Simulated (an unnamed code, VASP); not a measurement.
# SnTeS in two plane-wave programs, part 2 of 3

Wanted: the spread between two codes on one cell, functional and k mesh. The cell is taken from a series of runs on this material, whose earlier steps may have relaxed, scaled, displaced or heated it; both programs get it as it stands.

VASP 6.6.1 and the unnamed code.

So far: The structure; the unnamed code: zone-centre phonons, PBE, pair 1.

**3. VASP: zone-centre phonons, PBE, pair 1**

Level of this step: PBE; plane waves and PAW (Sn_d, S, Te) (VASP).

The same cell, functional, mesh and smearing now go to VASP, with its own data sets.

Lines of VASP's logs that name or quote its potential files are left out.

The input, INCAR:

```
SYSTEM = SnTeS
PREC = Accurate
ENCUT = 500
EDIFF = 1E-08
NELM = 120
ISMEAR = 1
SIGMA = 0.2
LREAL = .FALSE.
ALGO = Normal
GGA = PE
NBANDS = 19
LORBIT = 11
LWAVE = .FALSE.
LCHARG = .FALSE.
ISIF = 2
LDIPOL = .TRUE.
IDIPOL = 3
DIPOL = 0.5 0.5 0.332
LVHAR = .TRUE.
IBRION = 8
LASPH = .TRUE.
GGA_COMPAT = .FALSE.
NELMDL = -8
KPAR = 2
```

The input, POSCAR:

```
SnTeS
1.0
    4.0508948915      0.0000000000      0.0000000000
   -2.0254474457      3.5081778841      0.0000000000
    0.0000000000      0.0000000000     30.0000000000
Sn S Te
1 1 1
Direct
    0.0000000000      0.0000000000      0.3367611714
    0.3333333333      0.6666666667      0.3828900084
    0.6666666667      0.3333333333      0.2770154869
```

The input, KPOINTS:

```
Automatic mesh
0
Gamma
12 12 1
0 0 0
```

Potentials, in the order of the species: Sn_d, S and Te (PBE family, release 64).

The run is started by

```sh
$ mpirun -np 2 vasp_std
```

Numbers of over 12 decimals in the logs are rounded to 6 here.

The log of the run:

```text
[banner, memory and clock lines left out]
running    2 mpi-ranks, on    1 nodes
 distrk:  each k-point on    1 cores,    2 groups
 distr:  one band on    1 cores,    1 groups

 POSCAR found type information on POSCAR SnS Te
 POSCAR found :  3 types and       3 ions
 LDA part: xc-table for (Slater+PW92), standard interpolation
 POSCAR, INCAR and KPOINTS ok, starting setup
 FFT: planning ... GRIDC
 FFT: planning ... GRID_SOFT
 FFT: planning ... GRID
 WAVECAR not read
 entering main loop
       N       E                     dE             d eps       ncg     rms          rms(c)
DAV:   1     0.165210685430E+03    0.16521E+03   -0.99012E+03   874   0.963E+02
DAV:   2     0.844008301041E+01   -0.15677E+03   -0.15331E+03   965   0.208E+02
DAV:   3    -0.111663703639E+02   -0.19606E+02   -0.19514E+02   898   0.832E+01
DAV:   4    -0.118392379960E+02   -0.67287E+00   -0.67121E+00  1050   0.186E+01
DAV:   5    -0.118540175837E+02   -0.14780E-01   -0.14779E-01  1110   0.257E+00
DAV:   6    -0.118541616324E+02   -0.14405E-03   -0.14405E-03  1067   0.232E-01
DAV:   7    -0.118541680195E+02   -0.63871E-05   -0.63874E-05  1108   0.424E-02
DAV:   8    -0.118541681149E+02   -0.95313E-07   -0.95259E-07  1070   0.537E-03    0.663E+00
DAV:   9    -0.114771557075E+02    0.37701E+00   -0.17432E+00   929   0.871E+00    0.440E+00
DAV:  10    -0.114791434584E+02   -0.19878E-02   -0.75873E-01   799   0.427E+00    0.189E+00
DAV:  11    -0.114636097800E+02    0.15534E-01   -0.23182E-01   860   0.211E+00    0.465E-01
DAV:  12    -0.114624024091E+02    0.12074E-02   -0.13643E-02   921   0.851E-01    0.359E-01
DAV:  13    -0.114625112071E+02   -0.10880E-03   -0.41643E-03   968   0.287E-01    0.224E-01
DAV:  14    -0.114624915213E+02    0.19686E-04   -0.25728E-03   964   0.257E-01    0.103E-01
[...]
DAV:  26    -0.114626040390E+02   -0.94995E-06   -0.18776E-08   778   0.496E-04    0.750E-04
DAV:  27    -0.114626043333E+02   -0.29428E-06   -0.16223E-09   822   0.215E-04    0.408E-04
DAV:  28    -0.114626045411E+02   -0.20784E-06   -0.28850E-09   781   0.216E-04    0.113E-04
DAV:  29    -0.114626046177E+02   -0.76565E-07   -0.60326E-11   763   0.106E-04    0.844E-05
DAV:  30    -0.114626046721E+02   -0.54440E-07    0.22333E-10   751   0.557E-05    0.600E-05
DAV:  31    -0.114626047086E+02   -0.36492E-07    0.29387E-10   713   0.442E-05    0.576E-05
DAV:  32    -0.114626047243E+02   -0.15638E-07    0.30682E-10   744   0.406E-05    0.157E-05
DAV:  33    -0.114626047284E+02   -0.41600E-08    0.42072E-10   629   0.186E-05
   1 F= -.11462605E+02 E0= -.11462755E+02  d E =0.451407E-03
 Linear response reoptimize wavefunctions to high precision
DAV:   1    -0.114626047305E+02   -0.20964E-08    0.43957E-10   664   0.123E-05
DAV:   2    -0.114626047305E+02   -0.36380E-11    0.43611E-10   502   0.548E-06
 Linear response DOF=           6
 Linear response progress:
  Degree of freedom:   1/  6
       N       E                     dE             d eps       ncg     rms          rms(c)
RMM:   1    -0.209985164485E+00   -0.20999E+00    0.61713E-01  3300   0.128E+01
RMM:   2    -0.215486131041E+00   -0.55010E-02   -0.15333E-02  5122   0.894E-01    0.939E-02
RMM:   3    -0.215356398866E+00    0.12973E-03   -0.13438E-03  5613   0.255E-01    0.508E-02
RMM:   4    -0.215082055338E+00    0.27434E-03   -0.14348E-04  5693   0.861E-02    0.221E-02
RMM:   5    -0.214962123100E+00    0.11993E-03   -0.25185E-05  5648   0.356E-02    0.634E-03
RMM:   6    -0.214966713259E+00   -0.45902E-05   -0.32597E-06  6263   0.136E-02    0.275E-03
RMM:   7    -0.214975369797E+00   -0.86565E-05   -0.54777E-07  6153   0.522E-03    0.482E-04
RMM:   8    -0.214977463116E+00   -0.20933E-05   -0.66697E-08  6384   0.220E-03    0.182E-04
RMM:   9    -0.214978899859E+00   -0.14367E-05   -0.19148E-08  6283   0.944E-04    0.647E-05
RMM:  10    -0.214978931592E+00   -0.31733E-07   -0.55597E-08  6589   0.441E-04    0.173E-05
[...]
RMM:  15    -0.227677780510E+00   -0.28203E-05   -0.72293E-07  1572   0.181E-03    0.335E-04
RMM:  16    -0.227678665615E+00   -0.88510E-06    0.15947E-07  1504   0.811E-04    0.391E-04
RMM:  17    -0.227677529761E+00    0.11359E-05   -0.11704E-07  1552   0.560E-04    0.361E-04
[... 8 lines left out ...]
RMM:  26    -0.227673305133E+00   -0.11142E-07    0.40221E-10  1455   0.120E-05    0.211E-06
RMM:  27    -0.227673316222E+00   -0.11089E-07    0.68483E-10  1302   0.896E-06    0.745E-07
RMM:  28    -0.227673334057E+00   -0.17835E-07   -0.37221E-10  1378   0.802E-06    0.841E-07
RMM:  29    -0.227673341344E+00   -0.72878E-08    0.90723E-11  1137   0.665E-06    0.592E-07
[...]
RMM:  12    -0.103460717484E+00    0.17767E-07    0.34662E-07  6034   0.228E-05    0.259E-06
RMM:  13    -0.103460700572E+00    0.16912E-07   -0.60217E-08  6254   0.964E-06    0.147E-06
RMM:  14    -0.103460708272E+00   -0.76998E-08   -0.67252E-08  4860   0.601E-06    0.403E-07
 first order change of Fermi-energy   0.65780E-04
 force on displaced ion       2 direction 1 :  -1.617  -0.001  -0.000
 Linear response progress:
  Degree of freedom:   4/  6
       N       E                     dE             d eps       ncg     rms          rms(c)
RMM:   1    -0.141109795939E+00   -0.14111E+00   -0.21591E-02  1637   0.192E+00
RMM:   2    -0.128318514346E+00    0.12791E-01   -0.93930E-03  1440   0.474E-01    0.196E-01
RMM:   3    -0.127028345491E+00    0.12902E-02   -0.47789E-03  1355   0.265E-01    0.154E-01
RMM:   4    -0.126014449631E+00    0.10139E-02   -0.65275E-04  1293   0.125E-01    0.562E-02
RMM:   5    -0.126102719486E+00   -0.88270E-04   -0.13872E-04  1386   0.554E-02    0.177E-02
RMM:   6    -0.126177498997E+00   -0.74780E-04   -0.74688E-06  1494   0.164E-02    0.119E-02
RMM:   7    -0.126306536428E+00   -0.12904E-03   -0.94222E-06  1452   0.116E-02    0.241E-03
RMM:   8    -0.126313275422E+00   -0.67390E-05   -0.88311E-07  1555   0.339E-03    0.185E-03
RMM:   9    -0.126351733818E+00   -0.38458E-04   -0.10702E-06  1356   0.304E-03    0.167E-03
RMM:  10    -0.126361524608E+00   -0.97908E-05   -0.12717E-06  1411   0.158E-03    0.644E-04
RMM:  11    -0.126383039025E+00   -0.21514E-04   -0.54202E-07  1319   0.197E-03    0.321E-04
RMM:  12    -0.126382846453E+00    0.19257E-06   -0.11503E-06  1437   0.680E-04    0.246E-04
RMM:  13    -0.126385407875E+00   -0.25614E-05    0.11683E-06  1488   0.931E-04    0.923E-05
RMM:  14    -0.126384813047E+00    0.59483E-06   -0.10675E-06  1457   0.339E-04    0.749E-05
[...]
RMM:  19    -0.126381957067E+00    0.10486E-06    0.79848E-08  1490   0.302E-05    0.531E-06
RMM:  20    -0.126381939734E+00    0.17333E-07   -0.54921E-08  1485   0.160E-05    0.184E-06
RMM:  21    -0.126381984368E+00   -0.44634E-07    0.11303E-08  1455   0.108E-05    0.227E-06
RMM:  22    -0.126382026451E+00   -0.42083E-07   -0.40647E-10  1396   0.785E-06    0.812E-07
RMM:  23    -0.126382091468E+00   -0.65017E-07   -0.83049E-09  1333   0.743E-06    0.895E-07
RMM:  24    -0.126382138159E+00   -0.46691E-07   -0.77702E-09  1217   0.633E-06    0.678E-07
RMM:  25    -0.126382153393E+00   -0.15234E-07   -0.41407E-09  1099   0.601E-06    0.205E-07
RMM:  26    -0.126382155154E+00   -0.17606E-08   -0.38351E-09  1018   0.576E-06    0.619E-08
 first order change of Fermi-energy  -0.10074E+01
 force on displaced ion       2 direction 3 :  -0.000   0.000  -7.579
 Linear response progress:
  Degree of freedom:   5/  6
       N       E                     dE             d eps       ncg     rms          rms(c)
RMM:   1    -0.440908153920E-01   -0.44091E-01    0.28219E-02  6344   0.889E-01
RMM:   2    -0.439796290619E-01    0.11119E-03   -0.19323E-03  5012   0.226E-01    0.669E-02
RMM:   3    -0.441026976397E-01   -0.12307E-03   -0.12962E-04  5504   0.676E-02    0.412E-02
RMM:   4    -0.442781268115E-01   -0.17543E-03   -0.31071E-05  5604   0.347E-02    0.732E-03
RMM:   5    -0.442969718639E-01   -0.18845E-04   -0.16571E-06  5920   0.883E-03    0.328E-03
RMM:   6    -0.442997679734E-01   -0.27961E-05   -0.40881E-07  5574   0.350E-03    0.476E-04
RMM:   7    -0.443012588814E-01   -0.14909E-05   -0.54165E-08  6083   0.954E-04    0.268E-04
RMM:   8    -0.443021686606E-01   -0.90978E-06    0.16737E-07  5771   0.359E-04    0.586E-05
RMM:   9    -0.443021993355E-01   -0.30675E-07    0.20306E-07  6282   0.111E-04    0.260E-05
RMM:  10    -0.443021555919E-01    0.43744E-07    0.61957E-08  5857   0.435E-05    0.123E-05
RMM:  11    -0.443021756170E-01   -0.20025E-07    0.20093E-08  5745   0.219E-05    0.390E-06
RMM:  12    -0.443022087186E-01   -0.33102E-07   -0.25664E-08  6065   0.100E-05    0.125E-06
RMM:  13    -0.443022082900E-01    0.42867E-09    0.46600E-09  5634   0.441E-06    0.519E-07
 first order change of Fermi-energy  -0.41710E-04
 force on displaced ion       3 direction 1 :  -1.930  -0.000   0.000
 Linear response progress:
  Degree of freedom:   6/  6
       N       E                     dE             d eps       ncg     rms          rms(c)
RMM:   1    -0.780252164804E-01   -0.78025E-01    0.34526E-02  1597   0.135E+00
RMM:   2    -0.699830498906E-01    0.80422E-02   -0.70435E-03  1457   0.412E-01    0.180E-01
RMM:   3    -0.694110537942E-01    0.57200E-03   -0.46076E-03  1413   0.260E-01    0.151E-01
RMM:   4    -0.681313229316E-01    0.12797E-02   -0.57182E-04  1295   0.110E-01    0.577E-02
RMM:   5    -0.681532661283E-01   -0.21943E-04   -0.13291E-04  1437   0.531E-02    0.277E-02
RMM:   6    -0.682163562945E-01   -0.63090E-04   -0.11701E-05  1491   0.178E-02    0.158E-02
RMM:   7    -0.683215634699E-01   -0.10521E-03   -0.99650E-06  1432   0.126E-02    0.296E-03
RMM:   8    -0.683426572900E-01   -0.21094E-04   -0.13380E-06  1586   0.465E-03    0.209E-03
RMM:   9    -0.683956181837E-01   -0.52961E-04   -0.15220E-06  1382   0.362E-03    0.123E-03
RMM:  10    -0.684064574072E-01   -0.10839E-04   -0.28344E-07  1384   0.165E-03    0.728E-04
RMM:  11    -0.684275386337E-01   -0.21081E-04   -0.62928E-07  1419   0.207E-03    0.334E-04
RMM:  12    -0.684301678405E-01   -0.26292E-05   -0.83760E-07  1427   0.755E-04    0.211E-04
RMM:  13    -0.684313299713E-01   -0.11621E-05    0.56111E-07  1493   0.954E-04    0.115E-04
RMM:  14    -0.684310674188E-01    0.26255E-06   -0.58947E-07  1497   0.288E-04    0.860E-05
[...]
RMM:  19    -0.684280810170E-01    0.27747E-06    0.13438E-08  1413   0.500E-05    0.535E-06
RMM:  20    -0.684280937712E-01   -0.12754E-07   -0.18238E-08  1461   0.116E-05    0.301E-06
RMM:  21    -0.684281466127E-01   -0.52842E-07    0.94388E-09  1429   0.131E-05    0.141E-06
RMM:  22    -0.684281722242E-01   -0.25612E-07   -0.23232E-09  1409   0.495E-06    0.980E-07
RMM:  23    -0.684282521438E-01   -0.79920E-07   -0.64661E-09  1331   0.610E-06    0.717E-07
RMM:  24    -0.684282833500E-01   -0.31206E-07    0.37222E-09  1171   0.365E-06    0.464E-07
RMM:  25    -0.684283096017E-01   -0.26252E-07    0.26607E-09  1187   0.365E-06    0.277E-07
RMM:  26    -0.684283143884E-01   -0.47867E-08    0.41991E-09   961   0.303E-06    0.117E-07
 first order change of Fermi-energy  -0.15679E+01
 force on displaced ion       3 direction 3 :  -0.000   0.000  -6.030
 Linear response finished
```

From OUTCAR (step 3):

```text
ion  position               nearest neighbor table
   1  0.000  0.000  0.337-   2 2.72   2 2.72   2 2.72   3 2.95   3 2.95   3 2.95
   2  0.333  0.667  0.383-   1 2.72   1 2.72   1 2.72
   3  0.667  0.333  0.277-   1 2.95   1 2.95   1 2.95

  LATTYP: Found a hexagonal cell.
 ALAT       =     4.0508948915
 C/A-ratio  =     7.4057710218

 Subroutine GETGRP returns: Found  6 space group operations
 (whereof  6 operations were pure point group operations)

The static configuration has the point symmetry C_3v.

 Found     19 irreducible k-points:

   k-points           NKPTS =     19   k-points in BZ     NKDIM =     19   number of bands    NBANDS=     19

   dimension x,y,z NGX =    30 NGY =   30 NGZ =  224
   dimension x,y,z NGXF=    60 NGYF=   60 NGZF=  448

   ENCUT  =  500.0 eV  36.75 Ry    6.06 a.u.   7.39  7.39 54.70*2*pi/ulx,y,z

   NELECT =      26.0000    total number of electrons

 k-points in reciprocal lattice and weights: Automatic mesh
   0.00000000  0.00000000  0.00000000       0.007
   0.08333333  0.00000000  0.00000000       0.042
   0.16666667  0.00000000  0.00000000       0.042
   0.25000000  0.00000000  0.00000000       0.042
   0.33333333  0.00000000  0.00000000       0.042
   0.41666667 -0.00000000  0.00000000       0.042
   0.50000000  0.00000000  0.00000000       0.021
   0.08333333  0.08333333  0.00000000       0.042
   0.16666667  0.08333333  0.00000000       0.083
[...]
0.33333333  0.25000000  0.00000000       0.083
   0.33333333  0.33333333  0.00000000       0.014

 dipolmoment           0.000000      0.000000      0.056158 electrons x Angstroem

 average (electrostatic) potential at core
       1-110.6803       2 -94.6344       3 -97.2034

  Total       -1.7274991     -1.7274991      0.0009813     -0.0000000      0.0000000      0.0000000
  in kB       -6.4919411     -6.4919411      0.0036876     -0.0000000      0.0000000      0.0000000
  external PRESSURE =      -4.3267315 kB  Pullay stress =       0.0000000 kB

  energy-cutoff  :      500.00
  volume of cell :      426.34
      direct lattice vectors                 reciprocal lattice vectors
     4.050894891  0.000000000  0.000000000     0.246859034  0.142524130  0.000000000
    -2.025447446  3.508177884  0.000000000     0.000000000  0.285048260  0.000000000
     0.000000000  0.000000000 30.000000000     0.000000000  0.000000000  0.033333333

 POSITION                                       TOTAL-FORCE (eV/Angst)
 -----------------------------------------------------------------------------------
      0.00000      0.00000     10.10284        -0.000000     -0.000000      0.002618
     -0.00000      2.33879     11.48670        -0.000000      0.000000      0.004390
      2.02545      1.16939      8.31046         0.000000      0.000000     -0.007008
 -----------------------------------------------------------------------------------
    total drift:                               -0.000000     -0.000000      0.000315

 Eigenvectors and eigenvalues of the dynamical matrix
 ----------------------------------------------------

   1 f  =    8.160129 THz    51.271605 2PiTHz  272.192617 cm-1    33.747568 meV
             X         Y         Z           dx          dy          dz
      0.000000  0.000000 10.102835    -0.000000   -0.000000   -0.370201
     -0.000000  2.338785 11.486700    -0.000000   -0.000000    0.925834
      2.025447  1.169393  8.310465     0.000000    0.000000    0.076039

   2 f  =    3.891189 THz    24.449059 2PiTHz  129.796079 cm-1    16.092656 meV
             X         Y         Z           dx          dy          dz
      0.000000  0.000000 10.102835     0.000000    0.000000   -0.418269
     -0.000000  2.338785 11.486700     0.000000    0.000000   -0.239215
      2.025447  1.169393  8.310465    -0.000000   -0.000000    0.876258

   3 f  =    3.820860 THz    24.007169 2PiTHz  127.450158 cm-1    15.801798 meV
             X         Y         Z           dx          dy          dz
      0.000000  0.000000 10.102835     0.308607    0.311044   -0.000000
     -0.000000  2.338785 11.486700    -0.632907   -0.637903   -0.000000
      2.025447  1.169393  8.310465     0.016082    0.016209    0.000000

   4 f  =    3.820860 THz    24.007169 2PiTHz  127.450158 cm-1    15.801798 meV
             X         Y         Z           dx          dy          dz
      0.000000  0.000000 10.102835     0.311044   -0.308607   -0.000000
     -0.000000  2.338785 11.486700    -0.637903    0.632907    0.000000
      2.025447  1.169393  8.310465     0.016209   -0.016082    0.000000

   5 f  =    2.609412 THz    16.395418 2PiTHz   87.040608 cm-1    10.791655 meV
             X         Y         Z           dx          dy          dz
      0.000000  0.000000 10.102835    -0.433583   -0.437011   -0.000000
     -0.000000  2.338785 11.486700    -0.198243   -0.199811   -0.000000
      2.025447  1.169393  8.310465     0.518428    0.522527    0.000000

   6 f  =    2.609412 THz    16.395418 2PiTHz   87.040608 cm-1    10.791655 meV
             X         Y         Z           dx          dy          dz
      0.000000  0.000000 10.102835     0.437011   -0.433583   -0.000000
     -0.000000  2.338785 11.486700     0.199811   -0.198243    0.000000
      2.025447  1.169393  8.310465    -0.522527    0.518428   -0.000000

   7 f/i=    0.013139 THz     0.082552 2PiTHz    0.438257 cm-1     0.054337 meV
             X         Y         Z           dx          dy          dz
      0.000000  0.000000 10.102835    -0.638346    0.146813   -0.000000
     -0.000000  2.338785 11.486700    -0.328013    0.075440   -0.000000
      2.025447  1.169393  8.310465    -0.659305    0.151634   -0.000000

   8 f/i=    0.013139 THz     0.082552 2PiTHz    0.438257 cm-1     0.054337 meV
             X         Y         Z           dx          dy          dz
      0.000000  0.000000 10.102835     0.146813    0.638346    0.000000
     -0.000000  2.338785 11.486700     0.075440    0.328013    0.000000
      2.025447  1.169393  8.310465     0.151634    0.659305    0.000000

   9 f/i=    1.426503 THz     8.962980 2PiTHz   47.583003 cm-1     5.899538 meV
             X         Y         Z           dx          dy          dz
      0.000000  0.000000 10.102835    -0.000000   -0.000000    0.829459
     -0.000000  2.338785 11.486700    -0.000000   -0.000000    0.292587
      2.025447  1.169393  8.310465    -0.000000   -0.000000    0.475805

 ELASTIC MODULI CONTR FROM IONIC RELAXATION (kBar)
 Direction    XX          YY          ZZ          XY          YZ          ZX
 --------------------------------------------------------------------------------
 XX         -66.9028    -35.2478    -71.8116     -0.0000      3.0801      0.0000
 YY         -35.2478    -66.9028    -71.8116     -0.0000     -3.0801     -0.0000
 ZZ         -71.8116    -71.8116   -116.5927     -0.0000      0.0000      0.0000
 XY          -0.0000     -0.0000     -0.0000    -15.8275     -0.0000      5.9265
 YZ           3.0801     -3.0801      0.0000     -0.0000    -20.0480     -0.0000
 ZX           0.0000     -0.0000      0.0000      5.9265     -0.0000    -64.2562
 --------------------------------------------------------------------------------

 vacuum level on the upper side and lower side of the slab         2.518         1.803
```

Energies printed during the response cycles are not total energies of the cell.

**4. Side by side**

Known differences besides the potentials themselves: the unnamed code cuts the interaction across the vacuum, VASP repeats the sheet with a dipole correction (LDIPOL); the data sets hold 36 valence electrons in the unnamed code (on its PAW soft_1 files) and 26 in VASP; the cutoff is 420 eV in the unnamed code and 500 eV in VASP. Total energies have different zeros and are not compared.

Compared:

```
                              quantity  unnamed  VASP  difference
frequency 1 of the sorted lists (cm⁻¹)     0.0  -47.6       +47.6
```

That frequency is where the two lists differ most. Here are all the zone-centre modes by rising frequency (cm⁻¹; imaginary ones negative). Three are rigid translations and should lie at zero:

```
program                                                      modes
 unnamed     0.0, 0.0, 0.0, 87.1, 87.1, 128.9, 128.9, 139.9, 261.7
   VASP  -47.6, -0.4, -0.4, 87.0, 87.0, 127.5, 127.5, 129.8, 272.2
```

Not compared: the zone-centre modes one by one (VASP has an acoustic mode far from zero). Where the cell holds vacuum, a pressure given here is an average over it and none of the material.

**A fault in the set-up: the dipole correction in a response run**

The input of VASP's phonon run in step 3 combines linear response (IBRION = 8) with the dipole correction (LDIPOL). VASP doesn't warn of that, but in this version the combination can spoil the modes that move atoms along the normal. The modes show it: a free slab can be moved in any direction at no cost, so three of them must be zero, yet only two lie within 10 cm⁻¹ of zero.

The rerun leaves the dipole correction out. Changes to INCAR:

```diff
-LDIPOL = .TRUE.
-IDIPOL = 3
-DIPOL = 0.5 0.5 0.332
-LVHAR = .TRUE.
```

VASP rounds the bands to 24 for these ranks. The runs of the test:

| run | LDIPOL |
| --- | --- |
| first run | on |
| rerun | off |
| finite displacements | on |

The modes in cm⁻¹, with imaginary ones negative and each column sorted, so that a row need not be the same vibration throughout:

| no. | first run | rerun | finite displacements | unnamed code, unchanged |
| --- | --- | --- | --- | --- |
| 1 | -47.6 | -0.4 | -0.4 | 0.0 |
| 2 | -0.4 | -0.4 | -0.4 | 0.0 |
| 3 | -0.4 | 0.0 | 0.0 | 0.0 |
| 4 | 87.0 | 87.0 | 87.0 | 87.1 |
| 5 | 87.0 | 87.0 | 87.0 | 87.1 |
| 6 | 127.5 | 127.3 | 127.2 | 128.9 |
| 7 | 127.5 | 127.3 | 127.2 | 128.9 |
| 8 | 129.8 | 140.0 | 140.1 | 139.9 |
| 9 | 272.2 | 262.0 | 262.4 | 261.7 |

Finite displacements (IBRION = 6) are an independent check, and do work with the dipole correction. Row by row, the rerun and that check differ by at most 0.4 cm⁻¹. The first run was on 2 MPI ranks of AMD EPYC 7R43 (Zen 3), shared host. The new runs used another build of VASP 6.6.1, on 16 MPI ranks of AMD EPYC (Zen 3) in a virtual machine, shared host.

Row by row, the first run and the rerun differ most at no. 1 (-47.6 against -0.4 cm⁻¹), no. 8 (129.8 against 140.0 cm⁻¹) and no. 9 (272.2 against 262.0 cm⁻¹). Row by row, the rerun and the unnamed code differ by at most 1.7 cm⁻¹. These values supersede the first ones. Other numbers and conclusions above still rest on the first settings, and may be off too.

[end of part 2 of 3]

[Lines on the potential files, build, host, timing and source positions are cut from VASP's logs without a mark.]

[Logs are printed without paths, hosts, clocks, repeated set-up lines and the standing remarks that a program may print on its own settings, such as how far it seeks lower states.]

[Hosts, paths, dates, database ids (printed as entryN), source tags and the programs' standing remarks are cut or masked in the printed files.]

[VASP runs that did not converge can be left out without a line of their own.]
